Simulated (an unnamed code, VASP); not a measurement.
# SnSe2: VASP beside the unnamed code

Aim: how closely do two programs agree when they are given the same cell, functional and k mesh? Of the first pair: The structure shown is the end of the unnamed-code relaxation below.

Method: plane waves, with VASP 6.6.1 beside it; PBE, in the unnamed code.

## 1. The structure

The cell holds 3 atoms: 1 Sn and 2 Se. Cell: a = 3.868 Å, b = 3.868 Å, c = 29.927 Å, α = 90.0°, β = 90.0°, γ = 120.0°. Vacuum lies along c.

## 2. The unnamed code: relaxation, PBE

The unnamed code runs on its PAW soft_1 files.

This run makes the geometry at which the two programs are then compared.

input.yaml reads:

```yaml
crystal:
  lattice:
    - [3.8683778695, 0.0, 0.0]
    - [-1.9341889347, 3.3501135064, 0.0]
    - [0.0, 0.0, 29.9272]
  atoms:
    - { symbol: Sn, position: [0.0, 0.0, 0.3341441899] }
    - { symbol: Se, position: [0.3333333333, 0.6666666667, 0.3874337225] }
    - { symbol: Se, position: [0.6666666667, 0.3333333333, 0.2808546573] }
  periodic: [true, true, false]
kpoints:
  mp_grid: { grid: [9, 9, 1] }
hamiltonian:
  xc: pbe
  pseudopotentials: { kind: paw, paw: { folder: soft_1 } }
scf:
  occupations: { method: fixed }
output:
  forces: true
  stress: true
  eigenvalues: true
  write_density: true
  write_potential: true
  elf: true
  volumetric_format: npy
relax:
  adjacent_minimum: "off"
  f_tol: 0.001
  max_steps: 60
  cell: { stress_2d_tol: 0.002 }
```

Launch:

```console
dft run input.yaml --threads 4 --pin off --max-ram 16384MiB --backend cpu --events-out ev --progress --plain --runs-dir out
```

Some long numbers in the logs are rounded to 6 decimals here.

The program printed:

```text
Engine: dft, aarch64-unknown-linux-gnu
Pseudopotentials: kind: paw
Pseudopotential: Sn, paw, valence charge 14, recommended cutoff 420 eV (normal), soft_1/Sn.paw
Pseudopotential: Se, paw, valence charge 16, recommended cutoff 420 eV (normal), soft_1/Se.paw
Functional definition: PBE
  parameter kappa = 0.804
  parameter beta = 0.066725
  exchange = pbe_x(kappa = kappa, mu = beta*pi^2/3)
  correlation = pbe_c(beta = beta)
Crystal: 3 atoms, lattice volume = 387.842 Å³
Basis set: ecut = 420 eV, 7673 PW (Γ), exchange–correlation on 54×54×432 points (8 copies of the dense FFT grid, shifted against one another)
Bands: 28, of which v1, the nominal top of the filled ones, is band 23 counted from 1 (22 counted from 0)
Symmetry: 12 space group operations
Space group: P-3m1 (ITA 164), of the structure as read, at distance tolerance 7.3e-5 Å
k-points: 12 of 81
Non-local potential: Sn, projectors of the file, l = 0: 2, l = 1: 2, l = 2: 2, l = 3: 1
Non-local potential: Se, projectors of the file, l = 0: 2, l = 1: 2, l = 2: 3, l = 3: 1
PAW form: soft (Blöchl's): semilocal exchange-correlation on the pseudo side does not see the compensation charge
PAW one-centre angular grid: Sn, 590 points (default); XC on 64 Gauss nodes
PAW one-centre angular grid: Se, 590 points (default); XC on 64 Gauss nodes
Initial density: superposition of atomic densities (neutral atoms: chi_scale 0, normalization atom)
Initial wavefunctions: pseudopotential atomic-orbital guess
Functional: x = pbe(κ = 0.804, μ = 0.219515), c = pbe(β = 0.066725)
iter 1 solved again at ethr=2.29e-3 eV; its pass at ethr=3.10e-3 eV (dr2=1.05e0 eV) is discarded
SCF iter   1: F=—  HF=-16963.766563 eV  |F-HF|=—  |Δ(HF+E_count)|=         —  Δρ=1.33e-2  dr2=1.06e0  ethr=2.29e-3  ⟨swp⟩=1.4  Hψ=1834  notcnv=0  defer=32
preconditioner: auto → Resta (q_TF=auto, 1.912 Å⁻¹)  ε∞=1.4  [insulator: Δε(μ)=1.151 eV  Ē_g=15.679 eV  n_scr=36 (ndim 8)  ℏωp=9.6 eV  f_vac=0.767  ε∞_Penn≈1.4  vacuum switching on, ρ_ref=1.8e-2 e/Å³]
SCF iter   2: F=—  HF=-16963.506050 eV  |F-HF|=—  |Δ(HF+E_count)|=   2.61e-1  Δρ=5.88e-3  dr2=1.63e-1  ethr=2.29e-3  ⟨swp⟩=4.4  Hψ=605  notcnv=0  defer=35
SCF iter   3: F=—  HF=-16963.485270 eV  |F-HF|=—  |Δ(HF+E_count)|=   2.08e-2  Δρ=3.09e-3  dr2=3.80e-2  ethr=3.53e-4  ⟨swp⟩=3.8  Hψ=643  notcnv=0  defer=35
SCF iter   4: F=—  HF=-16963.482290 eV  |F-HF|=—  |Δ(HF+E_count)|=   2.98e-3  Δρ=8.83e-4  dr2=2.44e-3  ethr=8.25e-5  ⟨swp⟩=3.5  Hψ=503  notcnv=0  defer=35
SCF iter   5: F=—  HF=-16963.482559 eV  |F-HF|=—  |Δ(HF+E_count)|=   2.69e-4  Δρ=1.50e-4  dr2=6.29e-5  ethr=5.30e-6  ⟨swp⟩=3.2  Hψ=563  notcnv=0  defer=35
SCF iter   6: F=—  HF=-16963.482614 eV  |F-HF|=—  |Δ(HF+E_count)|=   5.45e-5  Δρ=4.20e-5  dr2=4.84e-6  ethr=1.37e-7  ⟨swp⟩=3.4  Hψ=693  notcnv=0  defer=35
SCF iter   7: F=—  HF=-16963.482617 eV  |F-HF|=—  |Δ(HF+E_count)|=   3.00e-6  Δρ=9.96e-6  dr2=3.02e-7  ethr=1.05e-8  ⟨swp⟩=3.0  Hψ=542  notcnv=0  defer=35
SCF iter   8: F=-16963.482617 eV  HF=-16963.482617 eV  |F-HF|=3.41e-9  |Δ(HF+E_count)|=   1.26e-7  Δρ=1.63e-6  dr2=9.76e-9  ethr=2.17e-10  ⟨swp⟩=31.3  Hψ=4069  notcnv=0
SCF 1 converged in 8 iterations: F = -16963.482617 eV  dr2 = 9.76e-9
  greatest PAW one-centre occupation: 1.000 electrons in one spin orbital (limit 2), on the Se atom at site 2 (counted from 0), in its partial waves of l = 2
relax step   1: F+E_penalty+E_count = -16963.48261684 eV  Δ(F+E_penalty+E_count) = +0.000e0 eV  max|allowed force component| = 1.231e-3 eV/Å  Δτ_max = 0.0000 Å  P = +0.001 N/m  Ω = 387.842 Å³  fix = [c, alpha, beta]  reactions: c +0.000 N/m  (8 SCF iters, dr2 threshold 1.00e-7 eV, accepted)
[...]
relax step   2: F+E_penalty+E_count = -16963.48261649 eV  Δ(F+E_penalty+E_count) = +3.481e-7 eV  max|allowed force component| = 2.786e-3 eV/Å  Δτ_max = 0.0005 Å  P = -0.003 N/m  Ω = 387.815 Å³  energy of the carried Pulay correction = +3.398e-7 eV  fix = [c, alpha, beta]  (5 SCF iters, dr2 threshold 9.47e-11 eV, rejected (line search))
[...]
relax step   3: F+E_penalty+E_count = -16963.48261715 eV  Δ(F+E_penalty+E_count) = -3.155e-7 eV  max|allowed force component| = 6.299e-6 eV/Å  Δτ_max = 0.0002 Å  P = -0.000 N/m  Ω = 387.832 Å³  energy of the carried Pulay correction = +1.267e-7 eV  fix = [c, alpha, beta]  reactions: c -0.000 N/m  (7 SCF iters, accepted)
[...]
relax step   4: F+E_penalty+E_count = -16963.48261698 eV  Δ(F+E_penalty+E_count) = +1.704e-7 eV  max|allowed force component| = 6.275e-6 eV/Å  Δτ_max = 0.0000 Å  P = -0.000 N/m  Ω = 387.832 Å³  fix = [c, alpha, beta]  reactions: c -0.000 N/m  stress off target by 2.04e-4 N/m on what of the cell is left free  SCF on the basis re-selected at this cell (its energy is not comparable with the rows above)  (10 SCF iters)
basis re-selected at this cell: Δ(F+E_penalty+E_count) = +1.704e-7 eV, ΔP = +0.000 N/m vs the last step (what re-selecting the basis moved, of the pressure what is left beyond the Pulay correction that the steps carried, after the strain that the cell walked since its last selection, with what the two solves' SCF thresholds leave and, on support functions, any second-order correction that the steps lacked; it is no m [...]
SCF converged after 10 iterations
Free energy (F): -16963.482617 eV
Harris-Foulkes:  -16963.482617 eV  (|F-HF|=3.27e-11)
Internal energy: -16963.482617 eV  (E = F + TS)
E sigma→0 (E₀):  -16963.482617 eV
Fermi energy:    -6.049288 eV
--- Per-component energies (eV) ---
  E_band       = -1499.701556
  E_kinetic    = 388.312090
  E_local      = -92939.923598  (includes V_loc(G=0)·N_el)
  E_nonlocal   = -563.645318
  E_hartree    = 46288.996908
  E_xc         = -294.630917
  E_vxc        = -259.201776  (∫ρ·V_xc dr)
  E_paw        = -8631.807907  (= ΣΔE_a)
  E_vpaw       = -703.236300  (= ΣTr[D̂ρ^β])
  E_aug_tail   = -0.000466  (compensation charges beyond the density's cutoff)
  E_ewald      = 38789.216590
  E_smearing   = -0.000000  (= −TS)
  E_closure    = 0.000000  (closes the sum)
  Σ components = -16963.482617   (vs F -16963.482617, Δ=0.00e0)
--- Forces (eV/Å), atoms counted from 1 ---
  atom   1  Sn     0.00000000     0.00000000     0.00000000
  atom   2  Se    -0.00000000     0.00000000    -0.00000628
  atom   3  Se     0.00000000    -0.00000000     0.00000628
  max |Σ_I F_I| component: 1.16e-18 eV/Å
--- 2D stress c σ (N/m, compression-positive) ---
       -0.000204       0.000000      -0.000000
        0.000000      -0.000204       0.000000
       -0.000000       0.000000      -0.000000
  P = ½ c Tr σ = -0.0002 N/m
--- Band table (eV; the first three rows and the last of 12) ---
  k-point 0: bands = [... 19 lower, -6.5109, -6.5109, -6.1317, -6.1317, -4.5450, -2.9959, -1.4761, -1.4761, ... 1 higher]
  k-point 1: bands = [... 19 lower, -7.0327, -6.8686, -6.6984, -6.0493, -4.0077, -2.3864, -1.5997 (-1.5997°), -1.2099, ... 1 higher]
  k-point 2: bands = [... 19 lower, -7.6694, -7.4342, -6.8513, -6.1061, -4.0833, -2.0730, -0.7081 (-0.7081°), -0.6946, ... 1 higher]
  k-point 11: bands = [... 19 lower, -9.5575, -9.1822, -6.8307, -6.8307, -4.2430, -0.7792, -0.7792, 0.4867, ... 1 higher]
  ° read free of the cell's end (the report's vacuum.weakly_bound_levels)
--- Relaxed structure (3 steps of the walk, 2 accepted, 1 SCFs on fresh bases) ---
  F+E_penalty+E_count = -16963.48261698 eV   max|allowed force component| = 6.275e-6 eV/Å   (the final SCF, on the basis selected at the relaxed cell)
  cell:  # Å, volume = 387.8317 Å³
    - [3.868328, -2.8867099500613053e-11, 0]
    - [-1.934164, 3.350070, 0]
    - [0, 0, 29.9272]
  atoms:
    - { symbol: Sn, position: [0, 0, 0.3341441899] }
    - { symbol: Se, position: [0.333333, 0.666667, 0.387439] }
    - { symbol: Se, position: [0.666667, 0.333333, 0.280850] }
```

Wall time 12 s (4 threads of Arm Neoverse V2, shared host); peak memory 0.75 GiB.

## 3. VASP: single point, PBE

The same cell, functional and mesh now go to VASP, with its own data sets.

Lines of VASP's logs that name or quote its potential files are left out.

INCAR reads:

```
SYSTEM = SnSe2
PREC = Accurate
ENCUT = 400
EDIFF = 1E-06
NELM = 120
ISMEAR = 0
SIGMA = 0.01
LREAL = .FALSE.
ALGO = Normal
GGA = PE
NBANDS = 19
LORBIT = 11
LWAVE = .FALSE.
LCHARG = .FALSE.
ISIF = 2
LDIPOL = .TRUE.
IDIPOL = 3
DIPOL = 0.5 0.5 0.334
LVHAR = .TRUE.
LASPH = .TRUE.
GGA_COMPAT = .FALSE.
EFERMI = MIDGAP
NELMDL = -8
KPAR = 2
```

POSCAR reads:

```
SnSe2
1.0
    3.8683279779      0.0000000000      0.0000000000
   -1.9341639889      3.3500702990      0.0000000000
    0.0000000000      0.0000000000     29.9272000000
Sn Se
1 2
Direct
    0.0000000000      0.0000000000      0.3341441899
    0.3333333333      0.6666666667      0.3874388297
    0.6666666667      0.3333333333      0.2808495501
```

KPOINTS reads:

```
Automatic mesh
0
Gamma
9 9 1
0 0 0
```

The projector-augmented-wave data sets are Sn_d and Se (PBE family, release 64).

Launch:

```console
mpirun -np 2 vasp_std
```

The program printed:

```text
[banner, memory and clock lines left out]
running    2 mpi-ranks, on    1 nodes
 distrk:  each k-point on    1 cores,    2 groups
 distr:  one band on    1 cores,    1 groups

 POSCAR found type information on POSCAR SnSe
 POSCAR found :  2 types and       3 ions
 LDA part: xc-table for (Slater+PW92), standard interpolation
 POSCAR, INCAR and KPOINTS ok, starting setup
 FFT: planning ... GRIDC
 FFT: planning ... GRID_SOFT
 FFT: planning ... GRID
 WAVECAR not read
 entering main loop
       N       E                     dE             d eps       ncg     rms          rms(c)
DAV:   1     0.162915503883E+03    0.16292E+03   -0.92146E+03   552   0.827E+02
DAV:   2     0.656935672330E+01   -0.15635E+03   -0.15321E+03   629   0.209E+02
DAV:   3    -0.116579819543E+02   -0.18227E+02   -0.18170E+02   570   0.813E+01
DAV:   4    -0.121328370637E+02   -0.47486E+00   -0.47426E+00   615   0.167E+01
DAV:   5    -0.121424379705E+02   -0.96009E-02   -0.96006E-02   680   0.234E+00
DAV:   6    -0.121426014519E+02   -0.16348E-03   -0.16348E-03   650   0.242E-01
DAV:   7    -0.121426041762E+02   -0.27242E-05   -0.27241E-05   694   0.315E-02
DAV:   8    -0.121426042185E+02   -0.42333E-07   -0.42401E-07   549   0.401E-03    0.469E+00
DAV:   9    -0.118806962823E+02    0.26191E+00   -0.60060E-01   696   0.779E+00    0.304E+00
DAV:  10    -0.118663471106E+02    0.14349E-01   -0.22464E-01   534   0.306E+00    0.520E-01
DAV:  11    -0.118625560997E+02    0.37910E-02   -0.25357E-02   590   0.158E+00    0.282E-01
DAV:  12    -0.118628759285E+02   -0.31983E-03   -0.23887E-03   515   0.311E-01    0.602E-02
DAV:  13    -0.118628798412E+02   -0.39128E-05   -0.13997E-04   673   0.110E-01    0.309E-02
DAV:  14    -0.118628975944E+02   -0.17753E-04   -0.87673E-05   555   0.475E-02    0.966E-03
DAV:  15    -0.118629162452E+02   -0.18651E-04   -0.43509E-06   523   0.116E-02    0.850E-03
DAV:  16    -0.118629959431E+02   -0.79698E-04   -0.17564E-05   460   0.137E-02    0.397E-03
DAV:  17    -0.118630566617E+02   -0.60719E-04   -0.55610E-06   448   0.721E-03    0.462E-03
DAV:  18    -0.118630899558E+02   -0.33294E-04   -0.18729E-06   476   0.603E-03    0.169E-03
DAV:  19    -0.118631040996E+02   -0.14144E-04   -0.22444E-07   510   0.284E-03    0.636E-04
DAV:  20    -0.118631106222E+02   -0.65227E-05   -0.14132E-07   487   0.139E-03    0.859E-04
DAV:  21    -0.118631140059E+02   -0.33836E-05   -0.67586E-08   483   0.157E-03    0.183E-04
DAV:  22    -0.118631153729E+02   -0.13671E-05   -0.30302E-08   483   0.674E-04    0.249E-04
DAV:  23    -0.118631163126E+02   -0.93967E-06   -0.11350E-08   438   0.369E-04
   1 F= -.11863116E+02 E0= -.11863116E+02  d E =0.000000E+00
```

Parts of OUTCAR (step 3):

```text
ion  position               nearest neighbor table
   1  0.000  0.000  0.334-   2 2.74   3 2.74   2 2.74   3 2.74   3 2.74   2 2.74
   2  0.333  0.667  0.387-   1 2.74   1 2.74   1 2.74
   3  0.667  0.333  0.281-   1 2.74   1 2.74   1 2.74

  LATTYP: Found a hexagonal cell.
 ALAT       =     3.8683279779
 C/A-ratio  =     7.7364691337

 Subroutine GETGRP returns: Found 12 space group operations
 (whereof  6 operations were pure point group operations)

The static configuration has the point symmetry C_3v.
 The point group associated with its full space group is D_3d.

 Found     12 irreducible k-points:

   k-points           NKPTS =     12   k-points in BZ     NKDIM =     12   number of bands    NBANDS=     19

   dimension x,y,z NGX =    28 NGY =   28 NGZ =  196
   dimension x,y,z NGXF=    56 NGYF=   56 NGZF=  392

   ENCUT  =  400.0 eV  29.40 Ry    5.42 a.u.   6.31  6.31 48.80*2*pi/ulx,y,z

   NELECT =      26.0000    total number of electrons

 k-points in reciprocal lattice and weights: Automatic mesh
   0.00000000  0.00000000  0.00000000       0.012
   0.11111111  0.00000000  0.00000000       0.074
   0.22222222 -0.00000000  0.00000000       0.074
   0.33333333  0.00000000  0.00000000       0.074
   0.44444444 -0.00000000  0.00000000       0.074
   0.11111111  0.11111111  0.00000000       0.074
   0.22222222  0.11111111  0.00000000       0.148
   0.33333333  0.11111111  0.00000000       0.148
   0.44444444  0.11111111  0.00000000       0.074
   0.22222222  0.22222222  0.00000000       0.074
   0.33333333  0.22222222  0.00000000       0.148
   0.33333333  0.33333333  0.00000000       0.025

 dipolmoment           0.000000      0.000000      0.000008 electrons x Angstroem

 average (electrostatic) potential at core
       1-110.7676       2 -61.4024       3 -61.4024

 E-fermi :  -3.6188

 k-point     1 :       0.0000    0.0000    0.0000
  band No.  band energies     occupation
    ...
      9      -5.0708      2.00000
     10      -4.5037      2.00000
     11      -4.5037      2.00000
     12      -4.1233      2.00000
     13      -4.1233      2.00000
     14      -2.5403      0.00000
     15      -0.9928      0.00000
     16       0.5269      0.00000
     17       0.5269      0.00000
     18       1.6088      0.00000
    ...

 k-point     2 :       0.1111    0.0000    0.0000
  band No.  band energies     occupation
    ...
      9      -5.4538      2.00000
     10      -5.0217      2.00000
     11      -4.8620      2.00000
     12      -4.6915      2.00000
     13      -4.0407      2.00000
     14      -2.0009      0.00000
     15      -0.3828      0.00000
     16       0.4054      0.00000
     17       0.7937      0.00000
     18       1.7485      0.00000
    ...

 k-point     3 :       0.2222   -0.0000    0.0000
  band No.  band energies     occupation
    ...
      9      -6.7567      2.00000
     10      -5.6617      2.00000
     11      -5.4282      2.00000
     12      -4.8413      2.00000
     13      -4.0973      2.00000
     14      -2.0758      0.00000
     15      -0.0685      0.00000
     16       1.2985      0.00000
     17       1.3104      0.00000
     18       2.0148      0.00000
    ...

  Total        0.0093064      0.0093064      0.0150379      0.0000000      0.0000000      0.0000000
  in kB        0.0384459      0.0384459      0.0621232      0.0000000      0.0000000      0.0000000
  external PRESSURE =       0.0463383 kB  Pullay stress =       0.0000000 kB

  energy-cutoff  :      400.00
  volume of cell :      387.83
      direct lattice vectors                 reciprocal lattice vectors
     3.868327978  0.000000000  0.000000000     0.258509621  0.149250599  0.000000000
    -1.934163989  3.350070299  0.000000000     0.000000000  0.298501199  0.000000000
     0.000000000  0.000000000 29.927200000     0.000000000  0.000000000  0.033414419

 POSITION                                       TOTAL-FORCE (eV/Angst)
 -----------------------------------------------------------------------------------
      0.00000      0.00000     10.00000         0.000000      0.000000      0.000000
     -0.00000      2.23338     11.59496         0.000000     -0.000000      0.013569
      1.93416      1.11669      8.40504        -0.000000      0.000000     -0.013569
 -----------------------------------------------------------------------------------
    total drift:                                0.000000      0.000000      0.000089

  FREE ENERGIE OF THE ION-ELECTRON SYSTEM (eV)
  ---------------------------------------------------
  free  energy   TOTEN  =       -11.8631163126 eV

  energy  without entropy=      -11.8631163126  energy(sigma->0) =      -11.86311631

 vacuum level on the upper side and lower side of the slab         2.010         2.010

 total charge
# of ion       s       p       d       tot
------------------------------------------
    1        1.060   0.986  10.085  12.130
    2        1.483   2.298   0.023   3.804
    3        1.483   2.298   0.023   3.804
--------------------------------------------------
tot          4.025   5.582  10.132  19.739

[... 3 further parts left out ...]
```

The gap is read on the k-mesh alone, so it is an upper bound where the band edges lie off the mesh.

## 4. Differences

Known differences besides the potentials themselves: fixed occupations in the unnamed code, narrow Gaussian smearing in VASP; the unnamed code cuts the interaction across the vacuum, VASP repeats the sheet with a dipole correction (LDIPOL); the data sets hold 46 valence electrons in the unnamed code (on its PAW soft_1 files) and 26 in VASP; the cutoff is 420 eV in the unnamed code and 400 eV in VASP. Total energies have different zeros and are not compared.

The two programs side by side:

```tsv
quantity	unnamed code	VASP	difference
gap on the k mesh (eV)	0.846	0.844	+0.002
```

The largest component of a force difference here is 14 meV/Å. A gap on the mesh is an upper bound, since the band edges may lie between its points. Where the cell holds vacuum, a pressure given here is an average over it and none of the material.

(Continued in part 2 of 2.)

[Lines on the potential files, build, host, timing and source positions are cut from VASP's logs without a mark.]

[Logs are printed without paths, hosts, clocks, repeated set-up lines and the standing remarks that a program may print on its own settings, such as how far it seeks lower states.]

[Hosts, paths, dates, database ids (printed as entryN), source tags and the programs' standing remarks are cut or masked in the printed files.]

[VASP runs that did not converge can be left out without a line of their own.]
